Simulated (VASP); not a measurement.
# LuSb (F-43m) in VASP: G0W0 quasiparticle levels with PBE

Aim: the G0W0 quasiparticle levels of LuSb with PBE.

Everything below comes from runs of VASP 6.6.1. Logs are shortened: lines on timing, memory, paths and dates and some standing lists are left out, and cuts for length are marked.

## 1. The cell of the first run

It takes space group F-43m (No. 216, cubic). Conventional cell: a = 6.804 Å, b = 6.804 Å, c = 6.804 Å, α = 90.00°, β = 90.00°, γ = 90.00°. Lu (site symmetry -43m) has 4 Sb at 2.95 Å within 3.9 Å. Sb (site symmetry -43m) has 4 Lu at 2.95 Å within 3.9 Å.

## 2. G0W0 quasiparticle levels, PBE

POSCAR reads:

```
LuSb
1.0
    0.0000000000      3.4020389099      3.4020389099
    3.4020389099      0.0000000000      3.4020389099
    3.4020389099      3.4020389099      0.0000000000
Lu Sb
1 1
Direct
    0.0000000000      0.0000000000      0.0000000000
    0.2500000000      0.2500000000      0.2500000000
```

INCAR.step1 reads:

```
SYSTEM = LuSb
PREC = Accurate ; ENCUT = 500
EDIFF = 1E-8 ; ISMEAR = 0
SIGMA = 0.01 ; LREAL = .FALSE.
LASPH = .TRUE. ; NELM = 100
ALGO = Normal ; LWAVE = .TRUE.
LCHARG = .FALSE. ; GGA = PE
```

INCAR.step2 reads:

```
SYSTEM = LuSb
PREC = Accurate ; ENCUT = 500
EDIFF = 1E-8 ; ISMEAR = 0
SIGMA = 0.01 ; LREAL = .FALSE.
LASPH = .TRUE. ; NELM = 1
ALGO = Exact ; LWAVE = .TRUE.
LCHARG = .FALSE. ; GGA = PE
NBANDS = 316 ; LOPTICS = .TRUE.
ISTART = 1
```

INCAR.step3 reads:

```
SYSTEM = LuSb
PREC = Accurate ; ENCUT = 500
EDIFF = 1E-8 ; ISMEAR = 0
SIGMA = 0.01 ; LREAL = .FALSE.
LASPH = .TRUE. ; ALGO = EVGW0
LWAVE = .FALSE. ; LCHARG = .FALSE.
GGA = PE ; NELMGW = 1
NBANDS = 316 ; ENCUTGW = 140.0
NOMEGA = 48 ; PRECFOCK = Fast
ISTART = 1 ; NBANDSGW = 28
```

KPOINTS reads:

```
Automatic mesh
0
G
  4 4 4
  0 0 0
```

Potentials or basis: VASP PAW PBE potentials, release 64 (Lu, Sb_d_GW).

On the command line:

```bash
$ cat potpaw_PBE.64/Lu/POTCAR potpaw_PBE.64/Sb_d_GW/POTCAR > POTCAR
$ cp INCAR.step1 INCAR
$ mpirun -np 1 vasp_std > vasp.out
$ cp INCAR.step2 INCAR
$ mpirun -np 1 vasp_std > vasp.out
$ cp INCAR.step3 INCAR
$ mpirun -np 1 vasp_std > vasp.out
```

OUTCAR:

```text
SYSTEM = LuSb
   PREC = Accurate
   ENCUT = 500
   EDIFF = 1E-8
   ISMEAR = 0
   LREAL = .FALSE.
   LASPH = .TRUE.
   GGA = PE
   NELMGW = 1
   ENCUTGW = 140.0
   PRECFOCK = Fast
   ISTART = 1

 ion  position               nearest neighbor table
   1  0.000  0.000  0.000-   2 2.95   2 2.95   2 2.95   2 2.95
   2  0.250  0.250  0.250-   1 2.95   1 2.95   1 2.95   1 2.95

  LATTYP: Found a face centered cubic cell.
 ALAT       =     6.8040778198

  Lattice vectors:

 A1 = (   0.0000000000,   3.4020389099,   3.4020389099)
 A2 = (   3.4020389099,   0.0000000000,   3.4020389099)
 A3 = (   3.4020389099,   3.4020389099,   0.0000000000)

Analysis of symmetry for initial positions (statically):
=====================================================================
 Subroutine PRICEL returns:
 Original cell was already a primitive cell.

 Routine SETGRP: Setting up the symmetry group for a
 face centered cubic supercell.

 Subroutine GETGRP returns: Found 24 space group operations
 (whereof 24 operations were pure point group operations)
 out of a pool of 48 trial point group operations.

The static configuration has the point symmetry T_d .

Analysis of symmetry for dynamics (positions and initial velocities):
=====================================================================
 Subroutine PRICEL returns:
 Original cell was already a primitive cell.

 Routine SETGRP: Setting up the symmetry group for a
 face centered cubic supercell.

 Subroutine GETGRP returns: Found 24 space group operations
 (whereof 24 operations were pure point group operations)
 out of a pool of 48 trial point group operations.

The dynamic configuration has the point symmetry T_d .

 Subroutine INISYM returns: Found 24 space group operations
 (whereof 24 operations are pure point group operations),
 and found     1 'primitive' translations

----------------------------------------------------------------------------------------

                                     Primitive cell

  volume of cell :      78.7495

  direct lattice vectors                    reciprocal lattice vectors
     0.000000000  3.402038910  3.402038910    -0.146970688  0.146970688  0.146970688
     3.402038910  0.000000000  3.402038910     0.146970688 -0.146970688  0.146970688
     3.402038910  3.402038910  0.000000000     0.146970688  0.146970688 -0.146970688

  length of vectors
     4.811209566  4.811209566  4.811209566     0.254560699  0.254560699  0.254560699

  position of ions in fractional coordinates (direct lattice)
     0.000000000  0.000000000  0.000000000
     0.250000000  0.250000000  0.250000000

  ion indices of the primitive-cell ions
   primitive index   ion index
                 1           1
                 2           2

----------------------------------------------------------------------------------------

 KPOINTS: Automatic mesh

Automatic generation of k-mesh.
 Grid dimensions read from file:
 generate k-points for:    4    4    4

 Generating k-lattice:

  Cartesian coordinates                     Fractional coordinates (reciprocal lattice)
    -0.036742672  0.036742672  0.036742672     0.250000000  0.000000000  0.000000000
     0.036742672 -0.036742672  0.036742672     0.000000000  0.250000000  0.000000000
     0.036742672  0.036742672 -0.036742672     0.000000000  0.000000000  0.250000000

  Length of vectors
     0.063640175  0.063640175  0.063640175

  Shift w.r.t. Gamma in fractional coordinates (k-lattice)
     0.000000000  0.000000000  0.000000000

 Subroutine IBZKPT returns following result:
 ===========================================

 Found      8 irreducible k-points:

 Following reciprocal coordinates:
            Coordinates               Weight
  0.000000  0.000000  0.000000      1.000000
  0.250000  0.000000  0.000000      8.000000
  0.500000  0.000000  0.000000      4.000000
  0.250000  0.250000  0.000000      6.000000
  0.500000  0.250000  0.000000     24.000000
 -0.250000  0.250000  0.000000     12.000000
  0.500000  0.500000  0.000000      3.000000
 -0.250000  0.500000  0.250000      6.000000
   k-points           NKPTS =      8   k-points in BZ     NKDIM =     64   number of bands    NBANDS=    316
   number of dos      NEDOS =    301   number of ions     NIONS =      2
   total plane-waves  NPLWV =  46656
   dimension x,y,z NGX =    36 NGY =   36 NGZ =   36
   dimension x,y,z NGXF=    72 NGYF=   72 NGZF=   72
   ions per type =               1   1
   NGX,Y,Z   is equivalent  to a cutoff of  12.44, 12.44, 12.44 a.u.
   NGXF,Y,Z  is equivalent  to a cutoff of  24.88, 24.88, 24.88 a.u.
 SYSTEM =  LuSb
   PREC   = accura    normal or accurate (medium, high low for compatibility)
   ISTART =      1    job   : 0-new  1-cont  2-samecut
   ICHARG =      0    charge: 1-file 2-atom 10-const
   ISPIN  =      1    spin polarized calculation?
   LNONCOLLINEAR =      F non collinear calculations
   LSORBIT =      F    spin-orbit coupling
   LASPH  =      T    aspherical Exc in radial PAW
   ENCUT  =  500.0 eV  36.75 Ry    6.06 a.u.   8.77  8.77  8.77*2*pi/ulx,y,z
   NELM   =     60;   NELMIN=  2; NELMDL=  0     # of ELM steps
   EDIFF  = 0.1E-07   stopping-criterion for ELM
   LREAL  =      F    real-space projection
   EDIFFG = 0.1E-06   stopping-criterion for IOM
   NSW    =      0    number of steps for IOM
   IBRION =     -1    ionic relax: 0-MD 1-quasi-New 2-CG
   NFREE  =      0    steps in history (QN), initial steepest desc. (CG)
   ISIF   =      0    stress and relaxation
   ISYM   =      3    0-nonsym 1-usesym 2-fastsym
   POTIM  = 0.5000    time-step for ionic-motion
   TEBEG  =    0.0;   TEEND  =   0.0 temperature during run
   PSTRESS=    0.0 pullay stress
   NELECT =      40.0000    total number of electrons
   NUPDOWN=      -1.0000    fix difference up-down
   EMIN   =  10.00;   EMAX   =-10.00  energy-range for DOS
   EFERMI =   0.00;   METHOD = LEGACY
   ISMEAR =     0;   SIGMA  =   0.01  broadening in eV -4-tet -1-fermi 0-gaus
   EFERMI_NEDOS =   21; number of points for ismear=-14 and -15
   IALGO  =     38    algorithm
   IMIX   =      4    mixing-type and parameters
     AMIX     =   0.40;   BMIX     =  1.00
     AMIX_MAG =   1.60;   BMIX_MAG =  1.00
  volume/ion in A,a.u.               =      39.37       265.71
  Fermi-wavevector in a.u.,A,eV,Ry     =   1.306208  2.468375 23.213966  1.706178
  Thomas-Fermi vector in A             =   2.437025
   LORBIT       =      0    0 simple, 1 ext, 2 COOP (PROOUT), +10 PAW based schemes
   GGA     = PE    functional components
   LHFCALC =     T    Hartree Fock is set to
   PRECFOCK=fast      Normal, Fast or Accurate (Low or Medium for compatibility)
   ENCUT4O =  -1.0   cutoff for four orbital integrals eV
   NKREDX  =     1    reduce k-point grid by
   NKREDY  =     1    reduce k-point grid by
   NKREDZ  =     1    reduce k-point grid by
   AEXX    =    1.0000 exact exchange contribution
   HFSCREEN=    0.0000 screening length (either q_TF or 0.3 A-1)
   HFSCREENC=   0.0000 screening length for correlation (either q_TF or 0.3 A-1)
   ENCUTFOCK=  -1.0 apply spherical cutoff to Coloumb kernel
   IVDW    =     0    specifies the selected vdW correction
   LEPSILON=     F    determine dielectric tensor
   LRPA    =     F    only Hartree local field effects (RPA)
   LRPAFORCE           =     F    calculate RPA forces
   ENCUTGW             = 140.0    cutoff for response function in eV
   ENCUTGWSOFT         = 112.0    soft cutoff for Coulomb kernel in GW response function in eV
   ENCUTLF             =  -1.0    cutoff for local field effects
   NELMGW              =     1    number of iterations in solving QP/BSE equation
   NELMHF              =     1    number of iterations in the inner HF iteration
   NKREDLFX            =     1    NKREDLFY  =   1   NKREDLFZ  =   1
 non-spin polarized calculation
 Gauss-broadening in eV      SIGMA  =   0.01
  energy-cutoff  :      500.00
  volume of cell :       78.75
 maximum number of plane-waves:      2012
  NGX = 20; NGY = 20; NGZ = 20
   NGX = 17   NGY = 17   NGZ = 17
 maximum number of plane-waves:       307

 QP shifts <psi_nk| G(iteration)W_0 |psi_nk>: iteration 1
 for sc-GW calculations column KS-energies equals QP-energies in previous step
 and V_xc(KS)=  KS-energies - (<T + V_ion + V_H > + <T+V_H+V_ion>^1  + <V_x>^1)

 k-point   1 :       0.0000    0.0000    0.0000
  band No.  KS-energies  QP-energies   sigma(KS)   V_xc(KS)     V^pw_x(r,r')   Z            occupation Imag(sigma)

      1     -55.2017     -55.3751     -22.8680     -22.5608     -36.2020       0.5644       2.0000       2.9814
      2     -26.1417     -28.4415     -22.5114     -19.1338     -28.7436       0.6809       2.0000       0.8247
      3     -26.1417     -28.4415     -22.5114     -19.1338     -28.7436       0.6809       2.0000       0.8247
      4     -26.1417     -28.4415     -22.5114     -19.1338     -28.7436       0.6809       2.0000       0.8247
      5     -25.9711     -28.8100     -22.6680     -18.6158     -28.9647       0.7006       2.0000       0.7255
      6     -25.9711     -28.8100     -22.6680     -18.6158     -28.9647       0.7006       2.0000       0.7255
[... 20 lines left out ...]
     27       7.9590       8.4769     -10.3394     -11.0102      -5.3932       0.7722       0.0000      -0.8660
     28       7.9590       8.4769     -10.3394     -11.0102      -5.3932       0.7722       0.0000      -0.8660

 k-point   2 :       0.2500    0.0000    0.0000
  band No.  KS-energies  QP-energies   sigma(KS)   V_xc(KS)     V^pw_x(r,r')   Z            occupation Imag(sigma)

      1     -55.2016     -55.3754     -22.8682     -22.5609     -36.2019       0.5656       2.0000       2.9813
      2     -26.1308     -28.4417     -22.5201     -19.1309     -28.7524       0.6818       2.0000       0.8199
      3     -26.1308     -28.4417     -22.5201     -19.1309     -28.7524       0.6818       2.0000       0.8199
      4     -26.0906     -28.4677     -22.5571     -19.0963     -28.7859       0.6868       2.0000       0.8071
      5     -25.9714     -28.8083     -22.6679     -18.6161     -28.9646       0.7002       2.0000       0.7256
      6     -25.9714     -28.8083     -22.6679     -18.6161     -28.9646       0.7002       2.0000       0.7256
[... 20 lines left out ...]
     27       7.7137       7.9087      -7.9363      -8.1837      -3.7314       0.7881       0.0000      -0.5530
     28       8.8430       9.3346      -9.4990     -10.1283      -4.8997       0.7812       0.0000      -0.7255

 k-point   3 :       0.5000    0.0000    0.0000
  band No.  KS-energies  QP-energies   sigma(KS)   V_xc(KS)     V^pw_x(r,r')   Z            occupation Imag(sigma)

      1     -55.2016     -55.3756     -22.8683     -22.5610     -36.2016       0.5664       2.0000       2.9812
      2     -26.1193     -28.4409     -22.5296     -19.1262     -28.7622       0.6821       2.0000       0.8147
      3     -26.1193     -28.4409     -22.5296     -19.1262     -28.7622       0.6821       2.0000       0.8147
      4     -26.0059     -28.6763     -22.6405     -18.8031     -28.9114       0.6959       2.0000       0.7512
      5     -25.9716     -28.8026     -22.6673     -18.6166     -28.9639       0.6989       2.0000       0.7256
      6     -25.9716     -28.8026     -22.6673     -18.6166     -28.9639       0.6989       2.0000       0.7256
[... 124 lines left out ...]
      3     -26.0898     -28.4622     -22.5562     -19.1032     -28.7933       0.6871       2.0000       0.8001
      4     -26.0049     -28.5386     -22.6234     -18.9387     -28.8552       0.6876       2.0000       0.7743
      5     -25.9898     -28.8238     -22.6616     -18.6137     -28.9592       0.7001       2.0000       0.7332
      6     -25.9703     -28.8173     -22.6667     -18.6172     -28.9640       0.7031       2.0000       0.7248
[... 20 lines left out ...]
     27       8.7276       9.6036     -10.6576     -11.7895      -5.6740       0.7739       0.0000      -0.9018
     28      10.6264      11.0030      -9.0300      -9.5052      -4.1407       0.7926       0.0000      -0.8028

 k-point   8 :      -0.2500    0.5000    0.2500
  band No.  KS-energies  QP-energies   sigma(KS)   V_xc(KS)     V^pw_x(r,r')   Z            occupation Imag(sigma)

      1     -55.2015     -55.3774     -22.8683     -22.5611     -36.2015       0.5727       2.0000       2.9813
      2     -26.0989     -28.4474     -22.5470     -19.1211     -28.7802       0.6855       2.0000       0.8072
      3     -26.0902     -28.4644     -22.5564     -19.0999     -28.7935       0.6869       2.0000       0.8003
      4     -25.9888     -28.8241     -22.6626     -18.6153     -28.9607       0.7005       2.0000       0.7322
      5     -25.9805     -28.6778     -22.6525     -18.7511     -28.9223       0.6914       2.0000       0.7431
      6     -25.9734     -28.7951     -22.6655     -18.6166     -28.9611       0.6969       2.0000       0.7269
[... 20 lines left out ...]
     27       8.8693       9.4857      -9.6693     -10.4544      -5.1183       0.7852       0.0000      -0.6792
     28       9.0093       9.7181     -10.2928     -11.2043      -5.7755       0.7776       0.0000      -0.7252
```

It took 56 min on 1 thread of Intel Xeon 8259CL, shared host; peak memory 1.1 GiB.

What came out:

- Quasiparticle gap: 2.55 eV
- Least direct quasiparticle gap: 2.55 eV
- Band gap of the starting levels on the mesh: 1.55 eV
- Least direct gap of the starting levels on the mesh: 1.55 eV

Caveat: the k points lie up to 0.40 Å⁻¹ apart; screening cutoff and mesh are small and nothing is extrapolated, so the quasiparticle values aren't converged; spin-orbit coupling is left out, which moves the levels of the heavy elements.

A second look at the settings:

The output of the VASP run above holds a warning:

```
Automatic setting of frequency mesh for GW failed. Frequency mesh
properly not suitable for determining QP energies. Consider
increasing number of kpoints.
```

The frequency grid, with NOMEGA = 48 and OMEGAMAX left to VASP, is too coarse for a Kohn–Sham gap of 1.55 eV. The warning speaks of k-points, but it appears when OMEGAMAX/NOMEGA is more than about half the Kohn–Sham gap, and a denser frequency grid ends it on the same k mesh.

The run was repeated with these lines in the INCAR, all else as before:

```
NOMEGA = 96
OMEGAMAX = 30
```

The warning no longer appears. A third run, with NOMEGA = 192, tests whether that is enough.

|  | first run | second run | third run |
| --- | --- | --- | --- |
| quasiparticle gap (eV) | 2.55 | 2.36 | 2.34 |
| least direct quasiparticle gap (eV) | 2.55 | 2.36 | 2.35 |

The coarse grid made the gap 0.19 eV wider than the second run's. Refining further moves it by only 0.02 eV, so about 2.34 eV is the value to keep from these settings. The k mesh, the bands and the response cutoff are unchanged, so this says nothing about their convergence.

All runs used VASP 6.6.1, the later ones in a build with local bug fixes that don't change this comparison. The second took 28 min on one core of an Intel Xeon Platinum 8375C, on a shared host.
